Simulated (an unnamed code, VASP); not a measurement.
# Cross-check of SnSe2 between VASP and the unnamed code, part 2 of 2

One calculation is typed for both programs; each brings its own data sets. How far apart do they land? The cell is taken from a series of runs on this material, whose earlier steps may have relaxed, scaled, displaced or heated it; both programs get it as it stands.

VASP 6.6.1 and the unnamed code.

So far: Set-up; the unnamed code: G0W0 gap, PBEsol.

**3. VASP: G0W0 gap, PBEsol**

Level of this step: G0W0 on PBEsol; plane waves and PAW (Sn_d_GW, Se_GW) (VASP).

The same cell, functional and mesh now go to VASP, with its own data sets.

Lines of VASP's logs that name or quote its potential files are left out.

The run reads the wave functions of an earlier VASP run, which isn't shown here.

Input file INCAR:

```
SYSTEM = SnSe2
PREC = Accurate
ENCUT = 300
ISMEAR = 0
SIGMA = 0.01
LREAL = .FALSE.
GGA = PS
NBANDS = 320
ALGO = EVGW0
NELMGW = 1
ENCUTGW = 150
NOMEGA = 64
PRECFOCK = Fast
NBANDSGW = 32
LWAVE = .FALSE.
LCHARG = .FALSE.
```

Input file POSCAR:

```
SnSe2
1.0
    3.7941106370      0.0000000000      0.0000000000
   -1.8970553185      3.2857961964      0.0000000000
    0.0000000000      0.0000000000      5.7595302157
Sn Se
1 2
Direct
    0.0000000000      0.0000000000      0.5000000000
    0.3333333333      0.6666666667      0.7747363462
    0.6666666667      0.3333333333      0.2252636538
```

Input file KPOINTS:

```
Automatic mesh
0
Gamma
6 6 4
0 0 0
```

Potentials, in the order of the species: Sn_d_GW and Se_GW (PBE family, release 64).

Started as:

```
$ mpirun -np 16 vasp_std
```

Numbers of over 12 decimals in the logs are rounded to 6 here.

Output:

```text
[banner, memory and clock lines left out]
running   16 mpi-ranks, on    1 nodes
 distrk:  each k-point on   16 cores,    1 groups
 distr:  one band on    1 cores,   16 groups

 POSCAR found type information on POSCAR SnSe
 POSCAR found :  2 types and       3 ions
|                                                                             |
|           W    W    AA    RRRRR   N    N  II  N    N   GGGG   !!!           |
|           W    W   A  A   R    R  NN   N  II  NN   N  G    G  !!!           |
|           W    W  A    A  R    R  N N  N  II  N N  N  G       !!!           |
|           W WW W  AAAAAA  RRRRR   N  N N  II  N  N N  G  GGG   !            |
|           WW  WW  A    A  R   R   N   NN  II  N   NN  G    G                |
|           W    W  A    A  R    R  N    N  II  N    N   GGGG   !!!           |
|                                                                             |
|     For optimal performance we recommend to set                             |
|       NCORE = 2 up to number-of-cores-per-socket                            |
|     NCORE specifies how many cores store one orbital (NPAR=cpu/NCORE).      |
|     This setting can greatly improve the performance of VASP for DFT.       |
|     The default, NCORE=1 might be grossly inefficient on modern             |
|     multi-core architectures or massively parallel machines. Do your [...]  |
|     Unfortunately you need to use the default for GW and RPA                |
|     calculations (for HF NCORE is supported but not extensively tested      |
|     yet).                                                                   |
|                                                                             |

|                                                                             |
|               ----> ADVICE to this user running VASP <----                  |
|                                                                             |
|     You enforced a specific xc type in the INCAR file but a different       |
|     [... a line on the potential file left out ...]
|     I HOPE YOU KNOW WHAT YOU ARE DOING!                                     |
|                                                                             |

|                                                                             |
|           W    W    AA    RRRRR   N    N  II  N    N   GGGG   !!!           |
|           W    W   A  A   R    R  NN   N  II  NN   N  G    G  !!!           |
|           W    W  A    A  R    R  N N  N  II  N N  N  G       !!!           |
|           W WW W  AAAAAA  RRRRR   N  N N  II  N  N N  G  GGG   !            |
|           WW  WW  A    A  R   R   N   NN  II  N   NN  G    G                |
|           W    W  A    A  R    R  N    N  II  N    N   GGGG   !!!           |
|                                                                             |
|     The default for ENCUTGWSOFT is different in this version of VASP.       |
|     please manually set ENCUTGWSOFT =150 in the INCAR file.                 |
|                                                                             |

 LDA part: xc-table for (Slater+PW92), standard interpolation
 found WAVECAR, reading the header
 POSCAR, INCAR and KPOINTS ok, starting setup
 FFT: planning ... GRIDC
 FFT: planning ... GRID_SOFT
 FFT: planning ... GRID
 reading WAVECAR
 the WAVECAR file was read successfully
 initial charge from wavefunction

 The Fermi energy was updated, please check that it is located mid-gap
 values below the HOMO (VB) or above the LUMO (CB) will cause erroneous energies
 E-fermi :   4.4523

 calculate exact exchange contribution
 the WAVEDER file was read successfully
|                                                                             |
|           W    W    AA    RRRRR   N    N  II  N    N   GGGG   !!!           |
|           W    W   A  A   R    R  NN   N  II  NN   N  G    G  !!!           |
|           W    W  A    A  R    R  N N  N  II  N N  N  G       !!!           |
|           W WW W  AAAAAA  RRRRR   N  N N  II  N  N N  G  GGG   !            |
|           WW  WW  A    A  R   R   N   NN  II  N   NN  G    G                |
|           W    W  A    A  R    R  N    N  II  N    N   GGGG   !!!           |
|                                                                             |
|     Automatic setting of frequency mesh for GW failed. Frequency mesh       |
|     properly not suitable for determining QP energies. Consider             |
|     increasing number of kpoints.                                           |
|                                                                             |

energies w=
    0.000    0.000    0.243    0.000    0.485    0.000    0.726    0.000
    0.966    0.000    1.203    0.000    1.438    0.000    1.670    0.000
    1.899    0.000    2.125    0.000    2.348    0.000    2.568    0.000
    2.784    0.000    2.998    0.000    3.209    0.000    3.417    0.000
    3.624    0.000    3.828    0.000    4.032    0.000    4.234    0.000
    4.435    0.000    4.637    0.000    4.838    0.000    5.041    0.000
    5.245    0.000    5.450    0.000    5.658    0.000    5.870    0.000
    6.085    0.000    6.305    0.000    6.529    0.000    6.761    0.000
    6.999    0.000    7.246    0.000    7.503    0.000    7.771    0.000
    8.050    0.000    8.345    0.000    8.656    0.000    8.985    0.000
    9.336    0.000    9.712    0.000   10.117    0.000   10.555    0.000
   11.031    0.000   11.553    0.000   12.129    0.000   12.768    0.000
   13.484    0.000   14.292    0.000   15.213    0.000   16.273    0.000
   17.509    0.000   18.970    0.000   20.724    0.000   22.867    0.000
   25.548    0.000   28.995    0.000   33.586    0.000   39.996    0.000
   49.556    0.000   65.308    0.000   96.056    0.000  182.325    0.000
 responsefunction array rank=     320
 LDA part: xc-table for (Slater+PW92), standard interpolation

 allocating   4 responsefunctions rank=   320
 shmem allocating  64 responsefunctions rank=   320
 response function shared by NCSHMEM nodes    1
 Doing            4  frequencies on each core in blocks of           64
NQ=   1    0.0000    0.0000    0.0000,
|.........|.........|.........|.........|.........|.........|.........|.........
 performed       1640000 updates of chi_q(r,r)
[... 23 lines left out ...]
 performed      20638000 updates of chi_q(r,r)
 total number of BLAS operations      15016.96 Gflops
NQ=   8    0.0000    0.0000    0.2500,
|.........|.........|.........|.........|.........|.........|.........|.........
 performed      22688000 updates of chi_q(r,r)
 total number of BLAS operations      16552.99 Gflops
NQ=   9    0.1667    0.0000    0.2500,
|.........|.........|.........|.........|.........|.........|.........|.........
 performed      26172000 updates of chi_q(r,r)
 total number of BLAS operations      19011.64 Gflops
NQ=  10    0.0000    0.1667    0.2500,
|.........|.........|.........|.........|.........|.........|.........|.........
 performed      29615000 updates of chi_q(r,r)
 total number of BLAS operations      21441.39 Gflops
NQ=  11    0.3333    0.0000    0.2500,
|.........|.........|.........|.........|.........|.........|.........|.........
 performed      33099000 updates of chi_q(r,r)
 total number of BLAS operations      23916.62 Gflops
NQ=  12    0.0000    0.3333    0.2500,
|.........|.........|.........|.........|.........|.........|.........|.........
 performed      36542000 updates of chi_q(r,r)
 total number of BLAS operations      26362.76 Gflops
NQ=  13    0.5000    0.0000    0.2500,
|.........|.........|.........|.........|.........|.........|.........|.........
 performed      40026000 updates of chi_q(r,r)
 total number of BLAS operations      28871.33 Gflops
NQ=  14    0.1667    0.1667    0.2500,
|.........|.........|.........|.........|.........|.........|.........|.........
 performed      44124000 updates of chi_q(r,r)
 total number of BLAS operations      31763.55 Gflops
NQ=  15    0.3333    0.1667    0.2500,
|.........|.........|.........|.........|.........|.........|.........|.........
 performed      48222000 updates of chi_q(r,r)
 total number of BLAS operations      34734.20 Gflops
NQ=  16   -0.1667    0.5000    0.2500,
|.........|.........|.........|.........|.........|.........|.........|.........
 performed      52320000 updates of chi_q(r,r)
 total number of BLAS operations      37704.84 Gflops
NQ=  17    0.3333    0.3333    0.2500,
|.........|.........|.........|.........|.........|.........|.........|.........
 performed      54616000 updates of chi_q(r,r)
 total number of BLAS operations      39325.27 Gflops
NQ=  18    0.0000    0.0000    0.5000,
|.........|.........|.........|.........|.........|.........|.........|.........
 performed      56256000 updates of chi_q(r,r)
 total number of BLAS operations      40414.11 Gflops
NQ=  19    0.1667    0.0000    0.5000,
|.........|.........|.........|.........|.........|.........|.........|.........
 performed      59740000 updates of chi_q(r,r)
 total number of BLAS operations      42956.24 Gflops
NQ=  20    0.3333    0.0000    0.5000,
|.........|.........|.........|.........|.........|.........|.........|.........
 performed      63224000 updates of chi_q(r,r)
 total number of BLAS operations      45431.48 Gflops
NQ=  21    0.5000    0.0000    0.5000,
|.........|.........|.........|.........|.........|.........|.........|.........
 performed      65622000 updates of chi_q(r,r)
 total number of BLAS operations      47158.53 Gflops
NQ=  22    0.1667    0.1667    0.5000,
|.........|.........|.........|.........|.........|.........|.........|.........
 performed      69106000 updates of chi_q(r,r)
 total number of BLAS operations      49700.66 Gflops
NQ=  23    0.3333    0.1667    0.5000,
|.........|.........|.........|.........|.........|.........|.........|.........
 performed      73204000 updates of chi_q(r,r)
 total number of BLAS operations      52651.60 Gflops
NQ=  24    0.3333    0.3333    0.5000,
|.........|.........|.........|.........|.........|.........|.........|.........
 performed      75254000 updates of chi_q(r,r)
 total number of BLAS operations      54127.98 Gflops
 resolving degeneracies of screened two electron integrals

 calculate QP shifts <psi_nk| G(iteration)W_0 |psi_nk>: iteration 1
 entering main loop
```

From OUTCAR (step 3):

```text
ion  position               nearest neighbor table
   1  0.000  0.000  0.500-   2 2.70   3 2.70   2 2.70   3 2.70   3 2.70   2 2.70
   2  0.333  0.667  0.775-   1 2.70   1 2.70   1 2.70
   3  0.667  0.333  0.225-   1 2.70   1 2.70   1 2.70

  LATTYP: Found a hexagonal cell.
 ALAT       =     3.7941106370
 C/A-ratio  =     1.5180185205

 Subroutine GETGRP returns: Found 12 space group operations
 (whereof 12 operations were pure point group operations)

The static configuration has the point symmetry D_3d.

 Found     24 irreducible k-points:

   k-points           NKPTS =     24   k-points in BZ     NKDIM =    144   number of bands    NBANDS=    320

   dimension x,y,z NGX =    24 NGY =   24 NGZ =   36
   dimension x,y,z NGXF=    48 NGYF=   48 NGZF=   72

   ENCUT  =  300.0 eV  22.05 Ry    4.70 a.u.   5.36  5.36  8.13*2*pi/ulx,y,z

   NELECT =      26.0000    total number of electrons

  energy-cutoff  :      300.00
  volume of cell :       71.80
      direct lattice vectors                 reciprocal lattice vectors
     3.794110637  0.000000000  0.000000000     0.263566378  0.152170120  0.000000000
    -1.897055319  3.285796196  0.000000000     0.000000000  0.304340239  0.000000000
     0.000000000  0.000000000  5.759530216     0.000000000  0.000000000  0.173625272

 k-points in reciprocal lattice and weights: Automatic mesh
   0.00000000  0.00000000  0.00000000       0.007
   0.16666667  0.00000000  0.00000000       0.042
   0.33333333  0.00000000  0.00000000       0.042
   0.50000000  0.00000000  0.00000000       0.021
   0.16666667  0.16666667  0.00000000       0.042
   0.33333333  0.16666667  0.00000000       0.083
   0.33333333  0.33333333  0.00000000       0.014
   0.00000000  0.00000000  0.25000000       0.014
   0.16666667  0.00000000  0.25000000       0.042
[...]
0.33333333  0.16666667  0.50000000       0.083
   0.33333333  0.33333333  0.50000000       0.014

 E-fermi :   4.4523

 QP shifts <psi_nk| G(iteration)W_0 |psi_nk>: iteration 1
 for sc-GW calculations column KS-energies equals QP-energies in previous step
 and V_xc(KS)=  KS-energies - (<T + V_ion + V_H > + <T+V_H+V_ion>^1  + <V_x>^1)
 k-point   1 :       0.0000    0.0000    0.0000
  band No.  KS-energies  QP-energies   sigma(KS)   V_xc(KS)     V^pw_x(r,r')   Z            occupation Imag(sigma)
    ...
     10       3.4100       2.9492     -12.9396     -12.3084     -14.3626       0.7300       2.0000       0.0474
     11       3.4845       3.0660     -12.8523     -12.2721     -14.2943       0.7211       2.0000       0.0590
     12       3.4845       3.0660     -12.8523     -12.2721     -14.2943       0.7211       2.0000       0.0590
     13       4.2241       3.8197     -13.0818     -12.5306     -14.2406       0.7338       2.0000       0.0408
     14       4.8910       5.0866     -11.6720     -11.9269      -8.4098       0.7671       0.0000      -0.0687
     15       7.0181       7.1649     -10.1507     -10.3406      -6.0637       0.7729       0.0000      -0.1025
     16       8.6996       8.9029     -10.9964     -11.2659      -6.2875       0.7542       0.0000      -0.1595
     17       8.6996       8.9029     -10.9964     -11.2659      -6.2875       0.7542       0.0000      -0.1595
    ...

 k-point   2 :       0.1667    0.0000    0.0000
  band No.  KS-energies  QP-energies   sigma(KS)   V_xc(KS)     V^pw_x(r,r')   Z            occupation Imag(sigma)
    ...
     10       2.2864       1.8784     -12.3172     -11.7544     -14.0057       0.7248       2.0000       0.0980
     11       2.4337       1.9801     -12.5464     -11.9165     -14.3454       0.7201       2.0000       0.0861
     12       3.9665       3.5352     -13.0927     -12.5016     -14.3393       0.7296       2.0000       0.0464
     13       4.2705       3.8513     -13.0555     -12.4833     -14.2082       0.7326       2.0000       0.0443
     14       6.2960       6.4370     -12.2498     -12.4393      -8.6130       0.7442       0.0000      -0.0871
     15       7.6732       7.8586     -10.3744     -10.6148      -6.0908       0.7713       0.0000      -0.1164
     16       8.6139       8.8204     -10.8887     -11.1613      -6.4191       0.7574       0.0000      -0.1400
     17       8.9733       9.1794     -11.0569     -11.3319      -6.2891       0.7491       0.0000      -0.1655
    ...

 k-point   3 :       0.3333    0.0000    0.0000
  band No.  KS-energies  QP-energies   sigma(KS)   V_xc(KS)     V^pw_x(r,r')   Z            occupation Imag(sigma)
    ...
     10       0.7834       0.2953     -11.9325     -11.2642     -14.4526       0.7304       2.0000       0.2347
     11       1.5763       1.1093     -12.3243     -11.6770     -14.4569       0.7213       2.0000       0.1403
     12       3.1824       2.7781     -12.2693     -11.7120     -13.6147       0.7255       2.0000       0.0642
     13       3.9316       3.4944     -13.0422     -12.4429     -14.2843       0.7294       2.0000       0.0481
     14       5.6974       5.7609     -11.7115     -11.7963      -8.2397       0.7491       0.0000      -0.0750
     15       7.7568       7.9482     -10.3914     -10.6398      -6.1157       0.7708       0.0000      -0.1168
     16       9.0024       9.1824     -10.8429     -11.0826      -6.1705       0.7508       0.0000      -0.1619
     17       9.2869       9.3229      -9.1994      -9.2463      -4.7320       0.7679       0.0000      -0.1226
    ...

 k-point   4 :       0.5000    0.0000    0.0000
  band No.  KS-energies  QP-energies   sigma(KS)   V_xc(KS)     V^pw_x(r,r')   Z            occupation Imag(sigma)
    ...
     10       0.5378       0.0413     -11.8549     -11.1697     -14.5880       0.7247       2.0000       0.2702
     11       1.2564       0.7802     -12.2566     -11.6000     -14.5090       0.7252       2.0000       0.1661
     12       2.0933       1.6877     -11.6895     -11.1290     -13.4544       0.7238       2.0000       0.1297
     13       3.8507       3.4099     -13.0010     -12.3957     -14.2607       0.7282       2.0000       0.0496
     14       5.4435       5.4761     -11.7223     -11.7658      -8.3843       0.7500       0.0000      -0.0696
     15       7.5555       7.7294     -10.2195     -10.4442      -5.9937       0.7742       0.0000      -0.1152
     16       8.8036       8.8207      -9.1584      -9.1805      -4.8196       0.7723       0.0000      -0.1165
     17       8.8677       9.0333     -10.6942     -10.9138      -6.1036       0.7540       0.0000      -0.1564
    ...

[... 4 further parts left out ...]
```

**4. Comparison**

Known differences besides the potentials themselves: fixed occupations in the unnamed code, narrow Gaussian smearing in VASP; the data sets hold 46 valence electrons in the unnamed code (on its PAW soft_1 files) and 26 in VASP; the cutoff is 420 eV in the unnamed code and 300 eV in VASP; the unnamed code makes its cores anew for this functional, VASP keeps those of its PBE data sets; VASP leaves aspherical gradient terms in its spheres out (LASPH is not set), the unnamed code keeps them; the unnamed code integrates over frequency by contour deformation, VASP on a grid of NOMEGA points; the unnamed code's G0W0 levels solve the quasiparticle equation, VASP's are linearised. Total energies have different zeros and are not compared.

Compared:

| quantity | unnamed code | VASP | difference |
| --- | --- | --- | --- |
| G0W0 gap on the mesh (eV) | 0.83 | 0.83 | 0.00 |
| Kohn-Sham gap under it (eV) | 0.37 | 0.36 | +0.01 |

VASP's log warns that its frequency grid doesn't suit quasiparticle energies on this mesh.

**5. What came out**

```json
{
  "difference in G0W0 gap on the mesh (G0W0 gap, PBEsol)": "0.0019 eV"
}
```

In words: The difference in G0W0 gap on the mesh is 0.0019 eV (G0W0 gap, PBEsol). The data sets hold unlike numbers of valence electrons (46 in the unnamed code and 26 in VASP), so part of the differences comes from the potentials. How closely two codes agree says nothing of how well the functional describes the real material.

**Does the coarse frequency grid matter?**

The log of VASP's run of step 3 holds a warning that should have been acted on:

```text
|     Automatic setting of frequency mesh for GW failed. Frequency mesh       |
|     properly not suitable for determining QP energies. Consider             |
|     increasing number of kpoints.                                           |
```

With NOMEGA = 64 and the range left to VASP, the grid reaches 182 eV, and near 10 eV its points lie 0.41 eV apart. Its first step, 0.24 eV, is too large beside a starting gap of 0.36 eV. The warning suggests more k points, but the grid itself can be refined on the same mesh. Unless CSHIFT is set, fewer frequencies also mean a wider broadening of the response, and a wide broadening shifts the quasiparticle levels.

The rerun takes more frequencies, sets the end of the grid's dense part (OMEGAMAX), and fixes CSHIFT so that grid and broadening can be tested one at a time. After a fresh ground state and empty bands, the GW step runs with these changes:

```diff
-NOMEGA = 64
+NOMEGA = 384
+MAXMEM = 1400
+OMEGAMAX = 30
+CSHIFT = 0.2
```

MAXMEM only caps each rank's memory. Started by `mpirun -np 32 vasp_std`, it gives these band edges in OUTCAR:

```text
 k-point   2 :       0.1667    0.0000    0.0000
  band No.  KS-energies  QP-energies   sigma(KS)   V_xc(KS)     V^pw_x(r,r')   Z            occupation Imag(sigma)
    ...
     13       4.2705       3.8726     -13.0272     -12.4833     -14.2082       0.7316       2.0000       0.0170
    ...
 k-point   7 :       0.3333    0.3333    0.0000
  band No.  KS-energies  QP-energies   sigma(KS)   V_xc(KS)     V^pw_x(r,r')   Z            occupation Imag(sigma)
    ...
     14       4.6340       4.6950     -10.9370     -11.0181      -7.8262       0.7527       0.0000      -0.0504
```

The series that tests it:

| run | NOMEGA | OMEGAMAX (eV) | CSHIFT (eV) | spacing near 10 eV (eV) | grid warning | gap (eV) |
| --- | --- | --- | --- | --- | --- | --- |
| first run | 64 | default | default | 0.41 | yes | 0.829 |
| the same again | 64 | default | default | 0.41 | yes | 0.829 |
| test | 192 | 30 | 0.4 | 0.13 | no | 0.845 |
| test | 192 | 30 | 0.2 | 0.13 | no | 0.822 |
| rerun | 384 | 30 | 0.2 | 0.15 | no | 0.822 |

Doubling the grid from 192 to 384 points moves the gap by under 1 meV, and the warning is gone. By the logs the larger grid is no finer near 10 eV, so it doesn't test the spacing there. Halving the broadening from 0.4 to 0.2 eV moves it by 22 meV. Apart from that spacing, the frequency integration is now good to about 0.02 eV. Differences are taken before rounding. The first run was on 16 MPI ranks of Intel Xeon Platinum 8488C (Sapphire Rapids), shared host. The new runs used another build of VASP 6.6.1, on 32 MPI ranks of AMD EPYC (Zen 4) in a virtual machine, shared host.

The gap goes from 0.829 to 0.822 eV. So the coarse grid happened to matter little here, which only the rerun could show. The reruns keep the bands, response cutoff and k mesh of the first, so they say nothing about convergence in those.

Beside the unnamed code, whose run is unchanged:

| quantity (eV) | unnamed code | VASP, first | VASP, rerun | difference, first | difference, rerun |
| --- | --- | --- | --- | --- | --- |
| G0W0 gap | 0.83 | 0.83 | 0.82 | 0.00 | +0.01 |

The two programs' G0W0 gaps were 0.00 eV apart, and now are 0.01 eV apart. Mending VASP's frequency grid hardly changes that.

[Lines on the potential files, build, host, timing and source positions are cut from VASP's logs without a mark.]

[Logs are printed without paths, hosts, clocks, repeated set-up lines and the standing remarks that a program may print on its own settings, such as how far it seeks lower states.]

[Hosts, paths, dates, database ids (printed as entryN), source tags and the programs' standing remarks are cut or masked in the printed files.]
